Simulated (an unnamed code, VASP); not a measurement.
# GaN: VASP beside the unnamed code, part 2 of 2

Wanted: the spread between two codes on one cell, functional and k mesh. The cell is taken from a series of runs on this material, whose earlier steps may have relaxed, scaled, displaced or heated it; both programs get it as it stands.

VASP 6.6.1 and the unnamed code.

So far: The starting structure; VASP: G0W0 gap, HSE06 form with 60 % exact exchange, screening 0.2078 1/A with an exact-exchange share of 0.6.

### Step 3. The unnamed code: G0W0 gap, HSE06 form with 60 % exact exchange, screening 0.2078 1/A with an exact-exchange share of 0.6

Level of this step: the unnamed code beside VASP: G0W0 on Kohn-Sham DFT, plane waves, HSE06 form with 60 % exact exchange, screening 0.2078 1/A (unnamed code).

The unnamed code runs on its PAW soft_1 files.

The same cell, functional and mesh now go to the unnamed code, which takes its cutoff from its data sets.

input.yaml

```yaml
crystal:
  lattice:
    - [0.0, 2.2535006075, 2.2535006075]
    - [2.2535006075, 0.0, 2.2535006075]
    - [2.2535006075, 2.2535006075, 0.0]
  atoms:
    - { symbol: Ga, position: [0.0, 0.0, 0.0] }
    - { symbol: "N", position: [0.75, 0.75, 0.75] }
kpoints:
  mp_grid: { grid: [8, 8, 8] }
hamiltonian:
  xc:
    exchange: pbe
    correlation: pbe
    exx: { coeff: 0.6, omega: 0.2078 }
  pseudopotentials: { kind: paw, paw: { folder: soft_1 } }
scf:
  occupations: { method: fixed }
gw:
  n_empty_bands: 95
  ecut_chi: 150.0
  qp_bands: [v2, c2]
  qp_kpoints: band_edges
  screening: { model: contour_deformation }
```

Launch:

```console
> dft run input.yaml --threads 4 --pin off --max-ram 138240MiB --backend cuda --events-out ev --progress --plain --runs-dir out --devices 1 --max-vram 26GiB
```

Numbers of over 12 decimals in the logs are rounded to 6 here.

Log:

```text
GPUs: using 1 of 1 available (devices: 1).
Engine: dft, x86_64-unknown-linux-gnu
Pseudopotentials: kind: paw
Pseudopotential: Ga, paw, valence charge 13, recommended cutoff 420 eV (normal), soft_1/Ga.paw
Pseudopotential: N, paw, valence charge 5, recommended cutoff 420 eV (normal), soft_1/N.paw
Functional definition: unnamed
  parameter a_1 = 0.6
  parameter omega_1 = 0.2078/angstrom
  exchange = pbe_x + (-a_1)*pbe_x_sr(omega_1) + a_1*exact_x_sr(omega_1)
  correlation = pbe_c
davidson cushion auto → on  (no smearing: the cushion is to keep the highest requested band from converging to the state above it; pin scf.eigensolver.cushion to override)
device memory: the entry about to start is reckoned to put 0.4 GiB on a device that reports 78.5 GiB free (of which the cap on the GPU budget leaves the run 26.0 GiB)
GPU FFT provider: cuFFT
GPU libraries: cuBLAS 13.8.2, cuFFT 12.4.0, cuSOLVER 12.3.4
Crystal: 2 atoms, lattice volume = 22.888 Å³
Basis set: ecut = 420 eV, 459 PW (Γ)
Bands: 13, of which v1, the nominal top of the filled ones, is band 9 counted from 1 (8 counted from 0)
Symmetry: 24 space group operations
Space group: F-43m (ITA 216), of the structure as read, at distance tolerance 2.8e-5 Å
k-points: 29 of 512 (time reversal used)
Non-local potential: Ga, projectors of the file, l = 0: 2, l = 1: 2, l = 2: 3, l = 3: 1
Non-local potential: N, projectors of the file, l = 0: 2, l = 1: 2, l = 2: 1
PAW form: soft (Blöchl's): semilocal exchange-correlation on the pseudo side does not see the compensation charge
PAW frozen core: Ga, regenerated for the run's functional, and the local potential with it (the file was generated under x = pbe(κ = 0.804, μ = 0.219515), c = pbe(β = 0.066725))
PAW frozen core: N, regenerated for the run's functional, and the local potential with it (the file was generated under x = pbe(κ = 0.804, μ = 0.219515), c = pbe(β = 0.066725))
PAW one-centre angular grid: Ga, 590 points (default); XC on 64 Gauss nodes
PAW one-centre angular grid: N, 110 points (default); XC on 64 Gauss nodes
Initial density: superposition of atomic densities (chi_scale 0.1, normalization cell, long waves kept (reshape's long-wave potential 0.00 eV rms))
Initial wavefunctions: pseudopotential atomic-orbital guess
GPU buffer pool allocated for 13824 grid points (all kernels)
GPU transforms: local potential and band sums: pruned to the plane-wave sphere, on 24×24×24
Functional: x = pbe(κ = 0.804, μ = 0.219515), c = pbe(β = 0.066725), warm-up for x = pbe(κ = 0.804, μ = 0.219515) + 0.6 (exact − pbe) at short range (hse, ω = 0.2078 Å⁻¹), c = pbe(β = 0.066725)
SCF iter   1: F=—  HF=-4168.570579 eV  |F-HF|=—  |Δ(HF+E_count)|=         —  Δρ=1.12e-1  dr2=2.52e0  ethr=1.00e-1  ⟨swp⟩=4.7  Hψ=1179  notcnv=0
preconditioner: auto → none  [insulator: Δε(μ)=2.562 eV  Ē_g=19.122 eV  n_scr=8 (ndim 8)  ℏωp=32.9 eV  f_vac=0.000]
SCF iter   2: F=—  HF=-4168.038530 eV  |F-HF|=—  |Δ(HF+E_count)|=   5.32e-1  Δρ=6.16e-2  dr2=5.31e-1  ethr=1.40e-2  ⟨swp⟩=3.1  Hψ=1024  notcnv=0
iter 3 solved again at ethr=2.54e-4 eV; its pass at ethr=2.95e-3 eV (dr2=4.56e-2 eV) is discarded
SCF iter   3: F=—  HF=-4167.916969 eV  |F-HF|=—  |Δ(HF+E_count)|=   1.22e-1  Δρ=2.05e-2  dr2=4.61e-2  ethr=2.54e-4  ⟨swp⟩=2.5  Hψ=1825  notcnv=0
SCF iter   4: F=—  HF=-4167.914940 eV  |F-HF|=—  |Δ(HF+E_count)|=   2.03e-3  Δρ=7.04e-3  dr2=5.14e-3  ethr=2.54e-4  ⟨swp⟩=2.7  Hψ=894  notcnv=0
SCF iter   5: F=-4167.912515 eV  HF=-4167.912544 eV  |F-HF|=2.95e-5  |Δ(HF+E_count)|=   2.40e-3  Δρ=9.72e-4  dr2=9.25e-5  ethr=2.85e-5  ⟨swp⟩=3.0  Hψ=1090  notcnv=0
SCF 1 stopped early in 5 iterations: F = -4167.912515 eV  dr2 = 9.25e-5
  greatest PAW one-centre occupation: 0.995 electrons in one spin orbital (limit 2), on the Ga atom at site 0 (counted from 0), in its partial waves of l = 2
device memory: the entry about to start is reckoned to put 1.1 GiB on a device that reports 77.9 GiB free (of which the cap on the GPU budget leaves the run 26.0 GiB)
GPU FFT provider: cuFFT
GPU libraries: cuBLAS 13.8.2, cuFFT 12.4.0, cuSOLVER 12.3.4
Initial density: handed on by an earlier stage of this run
Initial wavefunctions: those handed on with the density
GPU buffer pool allocated for 13824 grid points (all kernels)
GPU transforms: local potential and band sums: pruned to the plane-wave sphere, on 24×24×24
Functional: x = pbe(κ = 0.804, μ = 0.219515) + 0.6 (exact − pbe) at short range (hse, ω = 0.2078 Å⁻¹), c = pbe(β = 0.066725)
[...]
Frozen-core exchange: fock
SCF iter   1: F=—  HF=-4169.355063 eV  |F-HF|=—  |Δ(HF+E_count)|=         —  Δρ=3.29e-5  dr2=1.98e-7  ethr=6.49e-8  ⟨swp⟩=3.2  Hψ=981  notcnv=0
preconditioner: auto → none  [insulator: Δε(μ)=4.894 eV  Ē_g=26.099 eV  n_scr=8 (ndim 8)  ℏωp=32.9 eV  f_vac=0.002]
iter 2 solved again at ethr=1.36e-11 eV; its pass at ethr=8.42e-10 eV (dr2=2.45e-9 eV) is discarded
SCF iter   2: F=-4169.355063 eV  HF=-4169.355063 eV  |F-HF|=2.79e-9  |Δ(HF+E_count)|=   5.54e-8  Δρ=4.22e-6  dr2=1.69e-8  ethr=1.36e-11  ⟨swp⟩=2.8  Hψ=2108  notcnv=0
SCF 4 converged in 2 iterations: F = -4169.355063 eV  dr2 = 1.69e-8
hybrid outer 3: dexx = +5.554e-8 eV, tail = 4.40e-8 eV, Δε = 8.65e-4 eV (about 1.97e-4 eV left of the loop's levels)
[...]
Exchange-term sweep: 24 of 29 (spin, k) points
Exchange-term sweep: 25 of 29 (spin, k) points
Exchange-term sweep: 27 of 29 (spin, k) points
Exchange-term sweep: 28 of 29 (spin, k) points
Exchange-term sweep: 29 of 29 (spin, k) points
G₀W₀ screening: q 1/29
[... further progress lines ...]
hybrid SCF converged: 3 outer / 13 inner (+5 warm-up), last move |dexx| = 5.55e-8 eV, tail = 4.40e-8 eV
Stability not checked: this state was not tested for a lower state beside it, because the functional holds exact exchange (a hybrid, or Hartree-Fock), whose exchange loop this test does not read (fock_operator; see scf.lower_state_search)
Free energy (F): -4169.355063 eV
Frozen-core exchange: fock
Harris-Foulkes:  -4169.355063 eV  (|F-HF|=2.79e-9)
Internal energy: -4169.355063 eV  (E = F + TS)
E sigma→0 (E₀):  -4169.355063 eV
Fermi energy:    7.545714 eV
--- Per-component energies (eV) ---
  E_band       = -105.558527
  E_kinetic    = 239.121529
  E_local      = -1420.416921  (includes V_loc(G=0)·N_el)
  E_nonlocal   = -55.083245
  E_hartree    = 907.777853
  E_xc         = -65.477028
  E_vxc        = -68.213338  (∫ρ·V_xc dr)
  E_exx        = -149.758401  (= α·E_x^exact, valence–valence)
  E_paw        = -2038.199650  (= ΣΔE_a)
  E_vpaw       = -317.006036  (= ΣTr[D̂ρ^β])
  E_aug_tail   = 0.000794  (compensation charges beyond the density's cutoff)
  E_ewald      = -1587.434954
  E_core_change = 0.114961  (= ΣΔE_core)
  E_smearing   = -0.000000  (= −TS)
  E_closure    = -0.000000  (closes the sum)
  Σ components = -4169.355063   (vs F -4169.355063, Δ=-9.09e-13)
--- Band table (eV; the first three rows and the last of 29) ---
  k-point 0: bands = [... 5 lower, -10.8814, 7.5457, 7.5457, 7.5457, 12.4398, 21.8269]
  k-point 1: bands = [... 5 lower, -10.8829, 5.9496, 7.3591, 7.3591, 13.5902, 21.1064]
  k-point 2: bands = [... 5 lower, -10.0983, 3.1106, 6.9431, 6.9431, 15.0767, 20.3047]
  k-point 28: bands = [... 5 lower, -7.4126, 1.1274, 3.1300, 3.4518, 16.9416, 20.6311]
  guard bands above this table: 2 of the run's 13 bands. The solve was not asked for them (output.publish_guard_bands: true or output.eigenvalues: true publishes all)
--- G₀W₀: contour deformation, 6 samples at zero and on the imaginary axis and 4 off it, 512 q-points, 95 empty bands' worth ---
  eigenvalues of the whole cell's RPA ε∞ on this k-mesh (on a slab, of 1 + 4πα/V) = 3.5349, 3.5349, 3.5349; static W/v taken at q = 0 is 0.282894
  bands read: the sum over 104 bands ends inside a degenerate multiplet in 4 slots, whose members it reads at an even weight; the widest, k=0: bands 103 to 105 (counted from 1) at 2/3 each
  gw.qp_kpoints: band_edges: 12 of 29 stored k-points solved, in 1 pass; an edge of the gap read off the rows below is read off those points alone
    valence top: of the k-points left out ik 5 came nearest to being solved in a further pass, in band 8 (counted from 1, as in the quasiparticle table): it holds the edge there only if its correction is more favourable than any solved in that band by at least 0.461 eV; those differ by 0.100 eV
    conduction bottom: of the k-points left out ik 5 came nearest to being solved in a further pass, in band 10 (counted from 1, as in the quasiparticle table): it holds the edge there only if its correction is more favourable than any solved in that band by at least 1.289 eV; those differ by 0.244 eV
    ik  band        ε_KS         Σx   Σc(E_QP)       V_xc       Z   E_QP_lin       E_QP  E_QP is
     0     8      7.5457   -23.3472     2.4014   -21.6918  0.8335     8.2891     8.2918  root
     0     9      7.5457   -23.3472     2.4014   -21.6918  0.8335     8.2891     8.2918  root
     0    10     12.4398   -10.1569    -3.5512   -13.7577  0.8610    12.4894    12.4894  root
     0    11     21.8269    -7.2951    -4.5080   -11.5728  0.8590    21.5969    21.5966  root
     1     8      7.3591   -23.1964     2.4230   -21.5179  0.8331     8.1010     8.1036  root
     1     9      7.3591   -23.1964     2.4230   -21.5179  0.8331     8.1010     8.1036  root
     1    10     13.5902   -10.4486    -3.6003   -14.1102  0.8560    13.6515    13.6515  root
     1    11     21.1064    -7.4872    -4.5047   -11.7611  0.8564    20.8759    20.8755  root
     2     8      6.9431   -22.8787     2.4714   -21.1528  0.8322     7.6858     7.6886  root
     2     9      6.9431   -22.8787     2.4714   -21.1528  0.8322     7.6858     7.6886  root
     2    10     15.0767    -9.6938    -3.9179   -13.5766  0.8552    15.0416    15.0416  root
     2    11     20.3047    -7.9340    -4.5606   -12.2456  0.8450    20.0561    20.0557  root
     3     8      6.5677   -22.6042     2.5140   -20.8407  0.8312     7.3154     7.3183  root
     3     9      6.5677   -22.6042     2.5140   -20.8407  0.8312     7.3154     7.3183  root
     3    10     15.6876    -9.1272    -4.0274   -13.0748  0.8616    15.6078    15.6077  root
     3    11     20.2496    -7.9528    -4.7392   -12.3651  0.8286    19.9235    19.9227  root
     4     8      6.4222   -22.4990     2.5304   -20.7220  0.8308     7.1726     7.1756  root
     4     9      6.4222   -22.4990     2.5304   -20.7220  0.8308     7.1726     7.1756  root
     4    10     15.7720    -9.0331    -4.0262   -12.9795  0.8645    15.6922    15.6922  root
     4    11     20.3445    -7.7801    -4.8244   -12.2348  0.8228    19.9759    19.9747  root
    11     8      6.3728   -22.4287     2.5042   -20.6648  0.8315     7.1102     7.1131  root
    11     9      7.3098   -23.1527     2.4337   -21.4632  0.8328     8.0513     8.0539  root
    11    10     14.8341   -10.2358    -3.8119   -14.0590  0.8516    14.8453    14.8453  root
    11    11     20.5102    -8.0445    -4.4710   -12.3037  0.8554    20.2986    20.2983  root
[...]
23     8      4.1007   -21.4643     2.7569   -19.4946  0.8236     4.8840     4.8880  root
    23     9      5.5063   -21.7633     2.5949   -19.9210  0.8288     6.2557     6.2589  root
    23    10     17.8278    -8.1246    -4.1352   -12.1558  0.8539    17.7239    17.7238  root
    23    11     18.1656    -8.6344    -4.3223   -12.7934  0.8523    18.0025    18.0023  root
    28     8      3.1300   -21.1545     2.9455   -19.0492  0.8187     3.9650     3.9701  root
    28     9      3.4518   -19.8239     2.6990   -17.8758  0.8224     4.1988     4.2027  root
    28    10     16.9416    -8.4773    -3.9333   -12.3939  0.8534    16.9249    16.9249  root
    28    11     20.6311   -10.7625    -4.8346   -15.2992  0.8330    20.3338    20.3332  root
```

It took 20 s on 1 × NVIDIA H100 80GB HBM3 (shared by up to 3 runs) with 4 threads of AMD EPYC 7R13 (Zen 3), shared host; peak memory 1.5 GiB.

### Step 4. Side by side

Known differences besides the potentials themselves: exact exchange at q = 0 is treated differently, which shows on coarse meshes; VASP keeps PBE cores, the unnamed code makes them for the functional; fixed occupations in the unnamed code, narrow Gaussian smearing in VASP; the cutoff is 420 eV in the unnamed code and 450 eV in VASP; the unnamed code integrates over frequency by contour deformation, VASP on a grid of NOMEGA points; the unnamed code's G0W0 levels solve the quasiparticle equation, VASP's are linearised. Total energies have different zeros and are not compared.

Compared:

| quantity | unnamed code | VASP | difference |
| --- | --- | --- | --- |
| G0W0 gap on the mesh (eV) | 4.20 | 4.22 | -0.02 |
| Kohn-Sham gap under it (eV) | 4.89 | 4.92 | -0.02 |

### Step 5. What came out

```
difference in G0W0 gap on the mesh (G0W0 gap, HSE06 form with 60 % exact exchange, screening 0.2078 1/A with an exact-exchange share of 0.6) : -0.025 eV
```

What this shows: The difference in G0W0 gap on the mesh is -0.025 eV (G0W0 gap, HSE06 form with 60 % exact exchange, screening 0.2078 1/A with an exact-exchange share of 0.6). Such differences can come from data sets, numerical settings and the points named under the comparisons, not from the functional's error against experiment.

[Lines on the potential files, build, host, timing and source positions are cut from VASP's logs without a mark.]

[Logs are printed without paths, hosts, clocks, repeated set-up lines and the standing remarks that a program may print on its own settings, such as how far it seeks lower states.]

[Hosts, paths, dates, database ids (printed as entryN), source tags and the programs' standing remarks are cut or masked in the printed files.]
